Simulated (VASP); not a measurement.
# MgO2 (R-3m) in VASP: further runs, part 2 of 2

VASP 6.6.1. Earlier steps stand in the parts before.

### Step 3. Single point, PBEsol

This run uses another cell than the first one, of 10.01 Å³/atom, 0.971 times its volume.

File INCAR:

```
SYSTEM = MgO2
PREC = Accurate
ENCUT = 600
EDIFF = 1E-6
ISMEAR = 0
SIGMA = 0.02
LREAL = .FALSE.
LASPH = .TRUE.
NELM = 120
ALGO = Normal
ISIF = 2
LWAVE = .FALSE.
LCHARG = .FALSE.
GGA = PS
NBANDS = 18
GGA_COMPAT = .FALSE.
```

File KPOINTS:

```
regular mesh
0
G
  12 12 12
  0 0 0
```

File POSCAR:

```
MgO2
1.0
    1.5838234698      0.9144209066      3.4573706250
   -1.5838234698      0.9144209066      3.4573706250
    0.0000000000     -1.8288418132      3.4573706250
Mg O
1 2
Direct
    0.0000000000      0.0000000000      0.0000000000
    0.4291433728      0.4291433728      0.4291433728
    0.5708566272      0.5708566272      0.5708566272
```

Potentials or basis: VASP PAW PBE potentials, release 64 (Mg_sv, O).

The run is started by

```sh
$ cat potpaw_PBE.64/Mg_sv/POTCAR potpaw_PBE.64/O/POTCAR > POTCAR
$ mpirun -np 1 vasp_std > vasp.out
```

OUTCAR:

```text
SYSTEM = MgO2
   PREC = Accurate
   ENCUT = 600
   EDIFF = 1E-6
   ISMEAR = 0
   LREAL = .FALSE.
   LASPH = .TRUE.
   NELM = 120
   ISIF = 2
   GGA = PS

 ion  position               nearest neighbor table
   1  0.000  0.000  0.000-   3 2.08   2 2.08   3 2.08   3 2.08   2 2.08   2 2.08
   2  0.429  0.429  0.429-   3 1.47   1 2.08   1 2.08   1 2.08
   3  0.571  0.571  0.571-   2 1.47   1 2.08   1 2.08   1 2.08

  LATTYP: Found a trigonal (rhomboedric) cell.
 ALAT       =     3.9112752417
 COS(alpha) =     0.6720506411

  Lattice vectors:

 A1 = (   1.5838234698,   0.9144209066,   3.4573706250)
 A2 = (  -1.5838234698,   0.9144209066,   3.4573706250)
 A3 = (   0.0000000000,  -1.8288418132,   3.4573706250)

Analysis of symmetry for initial positions (statically):
=====================================================================
 Subroutine PRICEL returns:
 Original cell was already a primitive cell.

 Routine SETGRP: Setting up the symmetry group for a
 trigonal (rhombohedral) supercell.

 Subroutine GETGRP returns: Found 12 space group operations
 (whereof 12 operations were pure point group operations)
 out of a pool of 12 trial point group operations.

The static configuration has the point symmetry D_3d.

Analysis of symmetry for dynamics (positions and initial velocities):
=====================================================================
 Subroutine PRICEL returns:
 Original cell was already a primitive cell.

 Routine SETGRP: Setting up the symmetry group for a
 trigonal (rhombohedral) supercell.

 Subroutine GETGRP returns: Found 12 space group operations
 (whereof 12 operations were pure point group operations)
 out of a pool of 12 trial point group operations.

The dynamic configuration has the point symmetry D_3d.

 Subroutine INISYM returns: Found 12 space group operations
 (whereof 12 operations are pure point group operations),
 and found     1 'primitive' translations

----------------------------------------------------------------------------------------

                                     Primitive cell

  volume of cell :      30.0435

  direct lattice vectors                    reciprocal lattice vectors
     1.583823470  0.914420907  3.457370625     0.315691748  0.182264716  0.096412381
    -1.583823470  0.914420907  3.457370625    -0.315691748  0.182264716  0.096412381
     0.000000000 -1.828841813  3.457370625     0.000000000 -0.364529432  0.096412381

  length of vectors
     3.911275242  3.911275242  3.911275242     0.377063726  0.377063726  0.377063726

  position of ions in fractional coordinates (direct lattice)
     0.000000000  0.000000000  0.000000000
     0.429143373  0.429143373  0.429143373
     0.570856627  0.570856627  0.570856627

  ion indices of the primitive-cell ions
   primitive index   ion index
                 1           1
                 2           2
                 3           3

----------------------------------------------------------------------------------------

 KPOINTS: regular mesh

Automatic generation of k-mesh.
 Grid dimensions read from file:
 generate k-points for:   12   12   12

 Generating k-lattice:

  Cartesian coordinates                     Fractional coordinates (reciprocal lattice)
     0.026307646  0.015188726  0.008034365     0.083333333  0.000000000  0.000000000
    -0.026307646  0.015188726  0.008034365     0.000000000  0.083333333  0.000000000
     0.000000000 -0.030377453  0.008034365     0.000000000  0.000000000  0.083333333

  Length of vectors
     0.031421977  0.031421977  0.031421977

  Shift w.r.t. Gamma in fractional coordinates (k-lattice)
     0.000000000  0.000000000  0.000000000

 Subroutine IBZKPT returns following result:
 ===========================================

 Found    189 irreducible k-points:

 Following reciprocal coordinates:
            Coordinates               Weight
  0.000000  0.000000  0.000000      1.000000
  0.083333  0.000000  0.000000      6.000000
  0.166667  0.000000 -0.000000      6.000000
  0.250000  0.000000  0.000000      6.000000
  0.333333  0.000000  0.000000      6.000000
  0.416667  0.000000  0.000000      6.000000
[... 16 lines left out ...]
  0.500000  0.166667  0.000000     12.000000
 -0.416667  0.166667 -0.000000     12.000000
 [... further k-points ...]
   k-points           NKPTS =    189   k-points in BZ     NKDIM =    189   number of bands    NBANDS=     18
   number of dos      NEDOS =    301   number of ions     NIONS =      3
   total plane-waves  NPLWV =  32768
   dimension x,y,z NGX =    32 NGY =   32 NGZ =   32
   dimension x,y,z NGXF=    64 NGYF=   64 NGZF=   64
   ions per type =               1   2
   NGX,Y,Z   is equivalent  to a cutoff of  13.60, 13.60, 13.60 a.u.
   NGXF,Y,Z  is equivalent  to a cutoff of  27.20, 27.20, 27.20 a.u.
 SYSTEM =  MgO2
   PREC   = accura    normal or accurate (medium, high low for compatibility)
   ISTART =      0    job   : 0-new  1-cont  2-samecut
   ICHARG =      2    charge: 1-file 2-atom 10-const
   ISPIN  =      1    spin polarized calculation?
   LNONCOLLINEAR =      F non collinear calculations
   LSORBIT =      F    spin-orbit coupling
   LASPH  =      T    aspherical Exc in radial PAW
   ENCUT  =  600.0 eV  44.10 Ry    6.64 a.u.   7.81  7.81  7.81*2*pi/ulx,y,z
   NELM   =    120;   NELMIN=  2; NELMDL= -5     # of ELM steps
   EDIFF  = 0.1E-05   stopping-criterion for ELM
   LREAL  =      F    real-space projection
   EDIFFG = 0.1E-04   stopping-criterion for IOM
   NSW    =      0    number of steps for IOM
   IBRION =     -1    ionic relax: 0-MD 1-quasi-New 2-CG
   NFREE  =      0    steps in history (QN), initial steepest desc. (CG)
   ISIF   =      2    stress and relaxation
   ISYM   =      2    0-nonsym 1-usesym 2-fastsym
   POTIM  = 0.5000    time-step for ionic-motion
   TEBEG  =    0.0;   TEEND  =   0.0 temperature during run
   PSTRESS=    0.0 pullay stress
   NELECT =      22.0000    total number of electrons
   NUPDOWN=      -1.0000    fix difference up-down
   EMIN   =  10.00;   EMAX   =-10.00  energy-range for DOS
   EFERMI =   0.00;   METHOD = LEGACY
   ISMEAR =     0;   SIGMA  =   0.02  broadening in eV -4-tet -1-fermi 0-gaus
   EFERMI_NEDOS =   21; number of points for ismear=-14 and -15
   IALGO  =     38    algorithm
   IMIX   =      4    mixing-type and parameters
     AMIX     =   0.40;   BMIX     =  1.00
     AMIX_MAG =   1.60;   BMIX_MAG =  1.00
  volume/ion in A,a.u.               =      10.01        67.58
  Fermi-wavevector in a.u.,A,eV,Ry     =   1.475590  2.788461 29.624859  2.177366
  Thomas-Fermi vector in A             =   2.590221
   LORBIT       =      0    0 simple, 1 ext, 2 COOP (PROOUT), +10 PAW based schemes
   GGA     = PS    functional components
   LHFCALC =     F    Hartree Fock is set to
   AEXX    =    0.0000 exact exchange contribution
   IVDW    =     0    specifies the selected vdW correction
   LEPSILON=     F    determine dielectric tensor
   LRPA    =     F    only Hartree local field effects (RPA)
 non-spin polarized calculation
 Gauss-broadening in eV      SIGMA  =   0.02
  energy-cutoff  :      600.00
  volume of cell :       30.04
 maximum number of plane-waves:      1021
   NGX = 15   NGY = 15   NGZ = 15

 number of electron      21.9999999 magnetization

 Free energy of the ion-electron system (eV)
  ---------------------------------------------------
  ext. energy  EPLUGINS =         0.00000000
  ---------------------------------------------------
  free energy    TOTEN  =       -17.20907652 eV

  energy without entropy =      -17.20907652  energy(sigma->0) =      -17.20907652

 E-fermi :   2.8785     XC(G=0): -10.8025

 val. band max:        2.7799604403   @ k =   0.5000   0.5000   0.5000
 cond. band min:       5.2327464323   @ k =   0.5000   0.5000   0.5000
 fundamental gap:      2.4527859920
 Fermi energy:         2.8785495410

 k-point     1 :       0.0000    0.0000    0.0000
  band No.  band energies     occupation
      1     -70.2502      2.00000
      2     -37.2238      2.00000
      3     -37.1946      2.00000
      4     -37.1946      2.00000
      5     -18.8845      2.00000
      6     -11.6968      2.00000
[... 10 lines left out ...]
     17      17.5727      0.00000
     18      19.5867      0.00000
[... 463 lines left out ...]
 k-point    24 :      -0.4167    0.1667   -0.0000
  band No.  band energies     occupation
      1     -70.2472      2.00000
      2     -37.2319      2.00000
      3     -37.2181      2.00000
      4     -37.2094      2.00000
      5     -18.2993      2.00000
      6     -12.0838      2.00000
[... 10 lines left out ...]
     17      17.4567      0.00000
     18      20.2090      0.00000

 [... further k-points ...]
[... 5 lines left out ...]
  --------------------------------------------------------------------------------------
  -------------------------------------------------------------------------------------
  Total       -0.0571145     -0.0571145      0.1899555      0.0000000      0.0000000      0.0000000
  in kB       -3.0458406     -3.0458406     10.1300686      0.0000000      0.0000000      0.0000000
  external PRESSURE =       1.3461291 kB  Pullay stress =       0.0000000 kB

 VOLUME and BASIS-vectors are now :
 -----------------------------------------------------------------------------
  energy-cutoff  :      600.00
  volume of cell :       30.04
      direct lattice vectors                 reciprocal lattice vectors
     1.583823470  0.914420907  3.457370625     0.315691748  0.182264716  0.096412381
    -1.583823470  0.914420907  3.457370625    -0.315691748  0.182264716  0.096412381
     0.000000000 -1.828841813  3.457370625     0.000000000 -0.364529432  0.096412381

 POSITION                                       TOTAL-FORCE (eV/Angst)
 -----------------------------------------------------------------------------------
      0.00000      0.00000      0.00000        -0.000000     -0.000000      0.000000
      0.00000      0.00000      4.45112         0.000000      0.000000     -0.149706
      0.00000      0.00000      5.92099         0.000000     -0.000000      0.149706
 -----------------------------------------------------------------------------------
    total drift:                                0.000000     -0.000000     -0.000000

  FREE ENERGIE OF THE ION-ELECTRON SYSTEM (eV)
  ---------------------------------------------------
  free  energy   TOTEN  =       -17.2090765169 eV

  energy  without entropy=      -17.2090765169  energy(sigma->0) =      -17.20907652
```

OSZICAR:

```text
N       E                     dE             d eps       ncg     rms          rms(c)
DAV:   1     0.191510494902E+03    0.19151E+03   -0.15253E+04  6836   0.152E+03
DAV:   2    -0.105574625039E+02   -0.20207E+03   -0.19743E+03  8236   0.402E+02
DAV:   3    -0.184052282329E+02   -0.78478E+01   -0.78118E+01  8956   0.802E+01
DAV:   4    -0.185302132769E+02   -0.12499E+00   -0.12489E+00  8270   0.964E+00
DAV:   5    -0.185332075309E+02   -0.29943E-02   -0.29942E-02  8138   0.114E+00    0.929E+00
DAV:   6    -0.173462185021E+02    0.11870E+01   -0.22658E+00  7360   0.106E+01    0.416E+00
DAV:   7    -0.172176136994E+02    0.12860E+00   -0.26076E-01  8712   0.389E+00    0.175E+00
DAV:   8    -0.172084792354E+02    0.91345E-02   -0.50616E-02  7142   0.196E+00    0.248E-01
DAV:   9    -0.172090283690E+02   -0.54913E-03   -0.74959E-03  8488   0.591E-01    0.112E-01
DAV:  10    -0.172090360553E+02   -0.76863E-05   -0.84815E-04  7278   0.229E-01    0.325E-02
DAV:  11    -0.172090737847E+02   -0.37729E-04   -0.74649E-05  7346   0.646E-02    0.794E-03
DAV:  12    -0.172090761591E+02   -0.23744E-05   -0.43225E-06  8908   0.151E-02    0.225E-03
DAV:  13    -0.172090765169E+02   -0.35785E-06   -0.41388E-07  5730   0.533E-03
   1 F= -.17209077E+02 E0= -.17209077E+02  d E =-.371159E-15
```

stdout:

```text
POSCAR found type information on POSCAR MgO
 POSCAR found :  2 types and       3 ions
 scaLAPACK will be used
 -----------------------------------------------------------------------------
|                                                                             |
|                                                                             |
|     You enforced a specific xc type in the INCAR file but a different [...] |
|     I HOPE YOU KNOW WHAT YOU ARE DOING!                                     |
|                                                                             |
 -----------------------------------------------------------------------------

 LDA part: xc-table for (Slater+PW92), standard interpolation
 POSCAR, INCAR and KPOINTS ok, starting setup
 FFT: planning ... GRIDC
 FFT: planning ... GRID_SOFT
 FFT: planning ... GRID
 WAVECAR not read
 entering main loop
```

Run time: 84 s. Hardware: 1 thread of AMD EPYC 9R45 (Zen 5), shared host; peak memory 0.22 GiB.

Results:

- Free energy: -17.2091 eV
- Pressure: 0.1 GPa
- Largest force: 0.150 eV/Å
- Band gap on the k mesh: 2.45 eV, direct

Forces on the atoms (eV/Å):
```
Mg   0.000  0.000  0.000
O    0.000  0.000 -0.150
O    0.000  0.000  0.150
```

Caveat: the cutoff is under 1.25 times the usual one of these potentials, so pressure, stress and relaxed cells hold a basis-set (Pulay) error; the PAW data sets were made with another functional, which shifts forces and pressure a little.

### Step 4. Single point, PBEsol

This run uses another cell than the first one, of 10.01 Å³/atom, 0.971 times its volume.

File INCAR:

```
PREC = Accurate
ENCUT = 600
EDIFF = 1E-6
ISMEAR = 0
SIGMA = 0.02
LREAL = F
LASPH = T
NELM = 120
ALGO = Normal
ISIF = 2
LWAVE = F
LCHARG = F
GGA = PS
NBANDS = 18
GGA_COMPAT = F
```

File KPOINTS:

```
Automatic mesh
0
Gamma
  12 12 12
```

File POSCAR:

```
MgO2
1.0
    1.5838234691      0.9144209062      3.4573706184
   -1.5838234691      0.9144209062      3.4573706184
    0.0000000000     -1.8288418125      3.4573706184
Mg O
1 2
Direct
    0.0000000000      0.0000000000      0.0000000000
    0.4291433726      0.4291433726      0.4291433726
    0.5708566274      0.5708566274      0.5708566274
```

The run is started by

```sh
$ cat potpaw_PBE.64/Mg_sv/POTCAR potpaw_PBE.64/O/POTCAR > POTCAR
$ mpirun -np 1 vasp_std > vasp.out
```

Run time: 46 s. Hardware: 1 thread of Intel Xeon 6975P-C (Granite Rapids), shared host; peak memory 0.25 GiB.

The run converged. Its results:

- Free energy: -17.2091 eV
- Pressure: 0.1 GPa
- Largest force: 0.150 eV/Å
- Band gap on the k mesh: 2.45 eV, direct

Forces in eV/Å, atoms in the order of the input:
```
Mg   0.000  0.000  0.000
O    0.000  0.000 -0.150
O    0.000  0.000  0.150
```

Stress tensor (GPa, compression positive):
```
-0.30  0.00  0.00
 0.00 -0.30  0.00
 0.00  0.00  1.01
```

Levels at points of the mesh, in eV from the valence-band top:
| k point | band 8 | band 9 | band 10 | band 11 | band 12 | band 13 | band 14 | band 15 |
| --- | --- | --- | --- | --- | --- | --- | --- | --- |
| (0.00, 0.00, 0.00) | -3.51 | -3.51 | -0.86 | -0.86 | 4.61 | 5.03 | 12.25 | 13.99 |
| (0.50, 0.00, 0.00) | -6.35 | -3.88 | -1.31 | -1.19 | 4.34 | 8.60 | 10.43 | 12.67 |
| (0.50, 0.50, 0.00) | -5.67 | -4.55 | -2.25 | -0.16 | 3.68 | 7.73 | 11.11 | 12.58 |
| (0.50, 0.50, 0.50) | -4.05 | -4.05 | 0.00 | 0.00 | 2.45 | 4.86 | 9.65 | 14.29 |

Caveat: the cutoff is under 1.25 times the usual one of these potentials, so pressure, stress and relaxed cells hold a basis-set (Pulay) error; the PAW data sets were made with another functional, which shifts forces and pressure a little. A k mesh can miss the band edges.

Follow-up:

A setting needs another look in one of the VASP runs behind these results (MgO2, PBEsol, 12×12×12 mesh, Mg_sv). ENCUT = 600 eV leaves little margin over the default cutoff (ENMAX) of the Mg_sv potential. An incomplete basis shows most in the stress, where it acts as a false pressure (Pulay stress), and so also in a relaxed cell. The usual choice for stresses is about 1.3 times the largest ENMAX.

The run was repeated with this line in the INCAR, and nothing else changed:

```
ENCUT = 650
```

|  | first run | second run |
| --- | --- | --- |
| pressure (GPa) | 0.13 | -0.15 |
| gap on the k mesh (eV) | 2.45 | 2.45 |
| largest force on an atom (eV/Å) | 0.150 | 0.141 |

With the change the pressure falls by 0.28 GPa. As far as this setting goes, the second run's values are the better ones. The other settings and the input cell are as before, and weren't tested.

Both runs used VASP 6.6.1, the later one in a build with local bug fixes that don't change this comparison. The second took 67 s on one core of an Intel Xeon 6975P-C, on a shared host.
